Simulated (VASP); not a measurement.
# GW on KBr: a test of the settings, part 2 of 2

Aim: test the GW correction to the gap of KBr. The starting structure is a measured crystal structure from the Crystallography Open Database. Cell and atoms stay as given.

VASP 6.6.1.

Results so far: G0W0 (response cutoff 100 eV, 3×3×3 mesh) 6.72 eV; G0W0 (response cutoff 160 eV, 3×3×3 mesh) 6.89 eV; G0W0 (response cutoff 240 eV, 3×3×3 mesh) 6.98 eV.

## (5) GW0 with iterated eigenvalues (response cutoff 160 eV, 3×3×3 mesh)

Level of this step: evGW0 on LDA; plane waves and PAW (Br_GW, K_sv_GW) (VASP).

It reads the orbitals and their derivatives (WAVECAR and WAVEDER) of a run with the empty bands, which follows a ground-state run; neither is shown.

Contents of INCAR:

```
SYSTEM = KBr
PREC = Accurate
ENCUT = 300
ISMEAR = 0
SIGMA = 0.01
LREAL = .FALSE.
GGA = CA
NBANDS = 332
ALGO = EVGW0
NELMGW = 4
ENCUTGW = 160
NOMEGA = 40
PRECFOCK = Fast
NBANDSGW = 16
LWAVE = .FALSE.
LCHARG = .FALSE.
```

Contents of POSCAR:

```
KBr
1.0
    0.0000000000      3.2923500000      3.2923500000
    3.2923500000      0.0000000000      3.2923500000
    3.2923500000      3.2923500000      0.0000000000
Br K
1 1
Direct
    0.5000000000      0.5000000000      0.5000000000
    0.0000000000      0.0000000000      0.0000000000
```

Contents of KPOINTS:

```
Automatic mesh
0
Gamma
3 3 3
0 0 0
```

PAW data sets: Br_GW and K_sv_GW (LDA family, release 64).

On the command line:

```sh
$ mpirun -np 4 vasp_std
```

Log:

```text
[banner, memory and clock lines left out]
running    4 mpi-ranks, on    1 nodes
[...]
[... a notice as in an earlier step ...]

 LDA part: xc-table for (Slater(with rela. corr.)+CA(PZ))
 , standard interpolation
 found WAVECAR, reading the header
 POSCAR, INCAR and KPOINTS ok, starting setup
[...]
reading WAVECAR
 the WAVECAR file was read successfully
 initial charge from wavefunction
 available memory per node:    187.65 GB, setting MAXMEM to    192152

 The Fermi energy was updated, please check that it is located mid-gap
 values below the HOMO (VB) or above the LUMO (CB) will cause erroneous energies
 E-fermi :   1.2798

 calculate exact exchange contribution
 the WAVEDER file was read successfully
energies w=
    0.000    0.000    1.155    0.000    2.304    0.000    3.439    0.000
    4.556    0.000    5.652    0.000    6.725    0.000    7.773    0.000
    8.799    0.000    9.804    0.000   10.791    0.000   11.764    0.000
[...]
calculate QP shifts <psi_nk| G(iteration)W_0 |psi_nk>: iteration 3
 allocating  10 responsefunctions rank=   332
 shmem allocating  40 responsefunctions rank=   332
 response function shared by NCSHMEM nodes    1
 Doing           10  frequencies on each core in blocks of           40
NQ=   1    0.0000    0.0000    0.0000,
|.........|.........|.........|.........|.........|.........|.........|.........
 performed        182000 updates of chi_q(r,r)
 total number of BLAS operations        159.93 Gflops
NQ=   2    0.3333    0.0000    0.0000,
|.........|.........|.........|.........|.........|.........|.........|.........
 performed        566000 updates of chi_q(r,r)
 total number of BLAS operations        498.82 Gflops
NQ=   3    0.3333    0.3333    0.0000,
|.........|.........|.........|.........|.........|.........|.........|.........
 performed        907000 updates of chi_q(r,r)
 total number of BLAS operations        784.12 Gflops
NQ=   4   -0.3333    0.3333    0.0000,
|.........|.........|.........|.........|.........|.........|.........|.........
 performed       1312000 updates of chi_q(r,r)
 total number of BLAS operations       1122.62 Gflops
 resolving degeneracies of screened two electron integrals

 calculate QP shifts <psi_nk| G(iteration)W_0 |psi_nk>: iteration 4
 entering main loop
```

Wall time 1.8 min (4 MPI ranks of Intel Xeon Platinum 8375C at 2.90GHz (Ice Lake), shared host); peak memory 1 GiB.

From OUTCAR (step 5):

```text
 QP shifts <psi_nk| G(iteration)W_0 |psi_nk>: iteration 2
 k-point   1 :       0.0000    0.0000    0.0000
  band No. old QP-enery  QP-energies   sigma(KS)   T+V_ion+V_H  V^pw_x(r,r')   Z            occupation Imag(sigma)
    ...
      5     -14.7807     -15.2790     -21.2924       5.8782     -24.5482       0.7867       2.0000       0.1586
      6      -2.5362      -2.8313     -14.9618      12.0513     -16.5257       0.7883       2.0000       0.1431
      7      -2.5362      -2.8313     -14.9618      12.0513     -16.5257       0.7883       2.0000       0.1431
      8      -2.5362      -2.8313     -14.9618      12.0513     -16.5257       0.7883       2.0000       0.1431
      9       4.3577       4.4946      -6.1182      10.6386      -3.0876       0.8415       0.0000      -0.1091
     10       8.2043       8.3982      -6.8655      15.3036      -3.5564       0.8295       0.0000      -0.1420
     11       8.2043       8.3982      -6.8655      15.3036      -3.5564       0.8295       0.0000      -0.1420
     12       8.2043       8.3982      -6.8655      15.3036      -3.5564       0.8295       0.0000      -0.1420
    ...

 QP shifts <psi_nk| G(iteration)W_0 |psi_nk>: iteration 3
 k-point   1 :       0.0000    0.0000    0.0000
  band No. old QP-enery  QP-energies   sigma(KS)   T+V_ion+V_H  V^pw_x(r,r')   Z            occupation Imag(sigma)
    ...
      5     -15.2790     -15.3660     -21.2670       5.8782     -24.5482       0.7919       2.0000       0.1589
      6      -2.8313      -2.8871     -14.9533      12.0513     -16.5257       0.7886       2.0000       0.1437
      7      -2.8313      -2.8871     -14.9533      12.0513     -16.5257       0.7886       2.0000       0.1437
      8      -2.8313      -2.8871     -14.9533      12.0513     -16.5257       0.7886       2.0000       0.1437
      9       4.4946       4.5113      -6.1242      10.6386      -3.0876       0.8432       0.0000      -0.1096
     10       8.3982       8.4221      -6.8766      15.3036      -3.5564       0.8294       0.0000      -0.1431
     11       8.3982       8.4221      -6.8766      15.3036      -3.5564       0.8294       0.0000      -0.1431
     12       8.3982       8.4221      -6.8766      15.3036      -3.5564       0.8294       0.0000      -0.1431
    ...

 QP shifts <psi_nk| G(iteration)W_0 |psi_nk>: iteration 4
 k-point   1 :       0.0000    0.0000    0.0000
  band No. old QP-enery  QP-energies   sigma(KS)   T+V_ion+V_H  V^pw_x(r,r')   Z            occupation Imag(sigma)
    ...
      5     -15.3660     -15.3948     -21.2807       5.8782     -24.5482       0.7893       2.0000       0.1552
      6      -2.8871      -2.8942     -14.9474      12.0513     -16.5257       0.7886       2.0000       0.1441
      7      -2.8871      -2.8942     -14.9474      12.0513     -16.5257       0.7886       2.0000       0.1441
      8      -2.8871      -2.8942     -14.9474      12.0513     -16.5257       0.7886       2.0000       0.1441
      9       4.5113       4.5134      -6.1248      10.6386      -3.0876       0.8432       0.0000      -0.1096
     10       8.4221       8.4243      -6.8788      15.3036      -3.5564       0.8294       0.0000      -0.1433
     11       8.4221       8.4243      -6.8788      15.3036      -3.5564       0.8294       0.0000      -0.1433
     12       8.4221       8.4243      -6.8788      15.3036      -3.5564       0.8294       0.0000      -0.1433
    ...

[... 3 parts as in an earlier step ...]

[... 1 further part left out ...]
[key lines of the parts left out:]
E-fermi :   1.2798
```

GW0 with iterated eigenvalues (response cutoff 160 eV, 3×3×3 mesh): the quasiparticle gap on this mesh is 7.408 eV, +3.360 eV from the LDA gap on the same points, with 332 bands.

## (6) G0W0 (response cutoff 100 eV, 4×4×4 mesh)

It reads the orbitals and their derivatives (WAVECAR and WAVEDER) of a run with the empty bands, which follows a ground-state run; neither is shown.

INCAR: that of step 5 with these lines changed.

```diff
@@ -7,6 +7,6 @@
 GGA = CA
-NBANDS = 332
+NBANDS = 164
 ALGO = EVGW0
-NELMGW = 4
-ENCUTGW = 160
+NELMGW = 1
+ENCUTGW = 100
 NOMEGA = 40
```

POSCAR is that of step 5.

Contents of KPOINTS:

```
Automatic mesh
0
Gamma
4 4 4
0 0 0
```

On the command line:

```sh
$ mpirun -np 4 vasp_std
```

Log:

```text
[banner, memory and clock lines left out]
running    4 mpi-ranks, on    1 nodes
[...]
[... a notice as in an earlier step ...]

 LDA part: xc-table for (Slater(with rela. corr.)+CA(PZ))
 , standard interpolation
 found WAVECAR, reading the header
 POSCAR, INCAR and KPOINTS ok, starting setup
[...]
reading WAVECAR
 the WAVECAR file was read successfully
 initial charge from wavefunction
 available memory per node:    186.17 GB, setting MAXMEM to    190641

 The Fermi energy was updated, please check that it is located mid-gap
 values below the HOMO (VB) or above the LUMO (CB) will cause erroneous energies
 E-fermi :   1.2751

 calculate exact exchange contribution
 the WAVEDER file was read successfully
energies w=
    0.000    0.000    1.151    0.000    2.295    0.000    3.426    0.000
    4.539    0.000    5.631    0.000    6.700    0.000    7.745    0.000
    8.767    0.000    9.769    0.000   10.752    0.000   11.722    0.000
[...]
total number of BLAS operations        194.99 Gflops
NQ=   4    0.2500    0.2500    0.0000,
|.........|.........|.........|.........|.........|.........|.........|.........
 performed       1240000 updates of chi_q(r,r)
 total number of BLAS operations        272.07 Gflops
NQ=   5    0.5000    0.2500    0.0000,
|.........|.........|.........|.........|.........|.........|.........|.........
 performed       1714000 updates of chi_q(r,r)
 total number of BLAS operations        374.20 Gflops
NQ=   6   -0.2500    0.2500    0.0000,
|.........|.........|.........|.........|.........|.........|.........|.........
 performed       2136000 updates of chi_q(r,r)
 total number of BLAS operations        465.03 Gflops
NQ=   7    0.5000    0.5000    0.0000,
|.........|.........|.........|.........|.........|.........|.........|.........
 performed       2411000 updates of chi_q(r,r)
 total number of BLAS operations        514.56 Gflops
NQ=   8   -0.2500    0.5000    0.2500,
|.........|.........|.........|.........|.........|.........|.........|.........
 performed       2770000 updates of chi_q(r,r)
 total number of BLAS operations        584.49 Gflops
 resolving degeneracies of screened two electron integrals

 calculate QP shifts <psi_nk| G(iteration)W_0 |psi_nk>: iteration 1
 entering main loop
```

It took 49 s on 4 MPI ranks; peak memory 0.74 GiB; 3.2 min of CPU time.

Parts of OUTCAR (step 6):

```text
 QP shifts <psi_nk| G(iteration)W_0 |psi_nk>: iteration 1
 for sc-GW calculations column KS-energies equals QP-energies in previous step
 and V_xc(KS)=  KS-energies - (<T + V_ion + V_H > + <T+V_H+V_ion>^1  + <V_x>^1)
 k-point   1 :       0.0000    0.0000    0.0000
  band No.  KS-energies  QP-energies   sigma(KS)   V_xc(KS)     V^pw_x(r,r')   Z            occupation Imag(sigma)
    ...
      5     -11.8567     -14.6633     -21.2593     -17.7368     -24.5386       0.7968       2.0000       0.1831
      6      -0.7512      -2.3056     -14.7574     -12.7957     -16.4666       0.7924       2.0000       0.1335
      7      -0.7512      -2.3056     -14.7574     -12.7957     -16.4666       0.7924       2.0000       0.1335
      8      -0.7512      -2.3056     -14.7574     -12.7957     -16.4666       0.7924       2.0000       0.1335
      9       3.3015       4.4137      -6.0240      -7.3371      -3.1622       0.8470       0.0000      -0.1040
     10       6.5978       8.2835      -6.6847      -8.7052      -3.5750       0.8343       0.0000      -0.1264
     11       6.5978       8.2835      -6.6847      -8.7052      -3.5750       0.8343       0.0000      -0.1264
     12       6.5978       8.2835      -6.6847      -8.7052      -3.5750       0.8343       0.0000      -0.1264
    ...

[... 1 part as in an earlier step ...]

[... 2 further parts left out ...]
[key lines of the parts left out:]
E-fermi :   1.2751
```

G0W0 (response cutoff 100 eV, 4×4×4 mesh): the quasiparticle gap on this mesh is 6.719 eV, +2.667 eV from the LDA gap on the same points, with 164 bands.

## (7) The runs compared

| run | LDA gap on the mesh (eV) | GW gap (eV) | correction (eV) | bands |
| --- | --- | --- | --- | --- |
| G0W0 (response cutoff 100 eV, 3×3×3 mesh) | 4.048 | 6.719 | 2.671 | 164 |
| G0W0 (response cutoff 160 eV, 3×3×3 mesh) | 4.048 | 6.894 | 2.846 | 332 |
| G0W0 (response cutoff 240 eV, 3×3×3 mesh) | 4.048 | 6.976 | 2.928 | 604 |
| GW0 with iterated eigenvalues (response cutoff 160 eV, 3×3×3 mesh) | 4.048 | 7.408 | 3.36 | 332 |
| G0W0 (response cutoff 100 eV, 4×4×4 mesh) | 4.053 | 6.719 | 2.667 | 164 |

## (8) Outcome

```yaml
gap_g0w0_response_cutoff_100_ev_3x3x3_mesh: 6.719 eV
gap_g0w0_response_cutoff_160_ev_3x3x3_mesh: 6.894 eV
gap_g0w0_response_cutoff_240_ev_3x3x3_mesh: 6.976 eV
gap_gw0_with_iterated_eigenvalues_response_cutoff_160_ev_3x3x3_mesh: 7.408 eV
gap_g0w0_response_cutoff_100_ev_4x4x4_mesh: 6.719 eV
```

**Reading.** The correction to the LDA gap of KBr is +2.671 eV at a response cutoff of 100 eV, +2.846 eV at a response cutoff of 160 eV, +2.928 eV at a response cutoff of 240 eV. The number of bands rises with the cutoff. On a 4×4×4 mesh in place of 3×3×3 the correction is +2.667 eV against +2.671 eV. Iterating the eigenvalues in G raises the gap by +0.514 eV. From a response cutoff of 160 to 240 eV the correction still moves by +0.082 eV, so cutoff and bands aren't shown to be converged. The LDA gap along the bands, from another run on this structure, is 4.057 eV. On the 3×3×3 mesh it is 4.048 eV, so this mesh comes close to the edges. On the 4×4×4 mesh it is 4.053 eV, so this mesh comes close to the edges. Further runs on this material are not shown.

## Correction: the frequency grid was too coarse

VASP gave no warning about it, but the frequency grid of the run of step 5 is coarse. The input set NOMEGA = 40 and nothing else about the grid, which reaches 257 eV with a spacing of 0.99 eV near 10 eV. A coarse grid also brings a wide broadening, because the default CSHIFT goes as OMEGAMAX/NOMEGA, and that shifts the quasiparticle levels.

The rerun takes more frequencies, sets the end of the grid's dense part (OMEGAMAX), and fixes CSHIFT so that grid and broadening can be tested one at a time. After a fresh ground state and empty bands, the GW step runs with these changes:

```diff
-NOMEGA = 40
+NOMEGA = 384
+MAXMEM = 1400
+OMEGAMAX = 30
+CSHIFT = 0.2
```

MAXMEM only caps each rank's memory. Started by `mpirun -np 4 vasp_std`, it gives these band edges in OUTCAR:

```text
 k-point   1 :       0.0000    0.0000    0.0000
  band No. old QP-enery  QP-energies   sigma(KS)   T+V_ion+V_H  V^pw_x(r,r')   Z            occupation Imag(sigma)
    ...
      8      -2.8673      -2.8774     -14.9313      12.0513     -16.5257       0.7918       2.0000       0.0317
      9       4.4829       4.4842      -6.1541      10.6386      -3.0876       0.8469       0.0000      -0.0333
```

The series that tests it:

| run | NOMEGA | OMEGAMAX (eV) | CSHIFT (eV) | spacing near 10 eV (eV) | gap (eV) | wall time |
| --- | --- | --- | --- | --- | --- | --- |
| first run | 40 | default | default | 0.99 | 7.408 | 1.8 min |
| the same again | 40 | default | default | 0.99 | 7.408 | 1.7 min |
| test | 192 | 30 | 0.4 | 0.30 | 7.376 | 2.8 min |
| test | 192 | 30 | 0.2 | 0.30 | 7.362 | 2.9 min |
| rerun | 384 | 30 | 0.2 | 0.15 | 7.362 | 4.4 min |

Doubling the grid from 192 to 384 points moves the gap by under 1 meV. Halving the broadening from 0.4 to 0.2 eV moves it by 14 meV. The rerun is thus converged in the frequency integration to about 0.02 eV. The first run was on 4 MPI ranks of Intel Xeon Platinum 8375C at 2.90GHz (Ice Lake), shared host. The new runs used another build of VASP 6.6.1, on 4 MPI ranks of AMD EPYC (Zen 3) in a virtual machine, shared host.

Each of these GW runs was repeated in this way:

| run | first gap (eV) | rerun (eV) | change (eV) | NOMEGA | last doubling (eV) | wall time, on various hosts |
| --- | --- | --- | --- | --- | --- | --- |
| G0W0 on LDA, 164 bands, ENCUTGW 100 eV, 3×3×3 mesh | 6.719 | 6.687 | -0.031 | 40 → 768 | -0.005 | 7 s (4 ranks) → 53 s (4 ranks) |
| G0W0 on LDA, 332 bands, ENCUTGW 160 eV, 3×3×3 mesh | 6.894 | 6.858 | -0.036 | 40 → 768 | -0.010 | 27 s (4 ranks) → 2.5 min (4 ranks) |
| evGW0 on LDA, 332 bands, ENCUTGW 160 eV, 3×3×3 mesh (step 5) | 7.408 | 7.362 | -0.046 | 40 → 384 | 0.000 | 1.8 min (4 ranks) → 4.4 min (4 ranks) |
| G0W0 on LDA, 604 bands, ENCUTGW 240 eV, 3×3×3 mesh | 6.976 | 6.942 | -0.034 | 40 → 768 | -0.010 | 1.7 min (4 ranks) → 6.5 min (32 ranks) |
| G0W0 on LDA, 164 bands, ENCUTGW 100 eV, 4×4×4 mesh (step 6) | 6.719 | 6.696 | -0.024 | 40 → 384 | -0.007 | 49 s (4 ranks) → 38 s (8 ranks) |

The coarse grids put every gap too high, by 0.02 to 0.05 eV. The reruns' values replace them. Differences between these gaps change by up to 0.022 eV. Any other number above that rests on the quasiparticle levels is still that of the coarse grid. Convergence in the bands, the response cutoff and the k mesh is a separate matter, which this test doesn't settle.

[Lines on the potential files, build, host, timing and source positions are cut from VASP's logs without a mark.]

[Logs are printed without paths, hosts, clocks, repeated set-up lines and the standing remarks that a program may print on its own settings, such as how far it seeks lower states.]

[Hosts, paths, dates, database ids (printed as entryN), source tags and the programs' standing remarks are cut or masked in the printed files.]
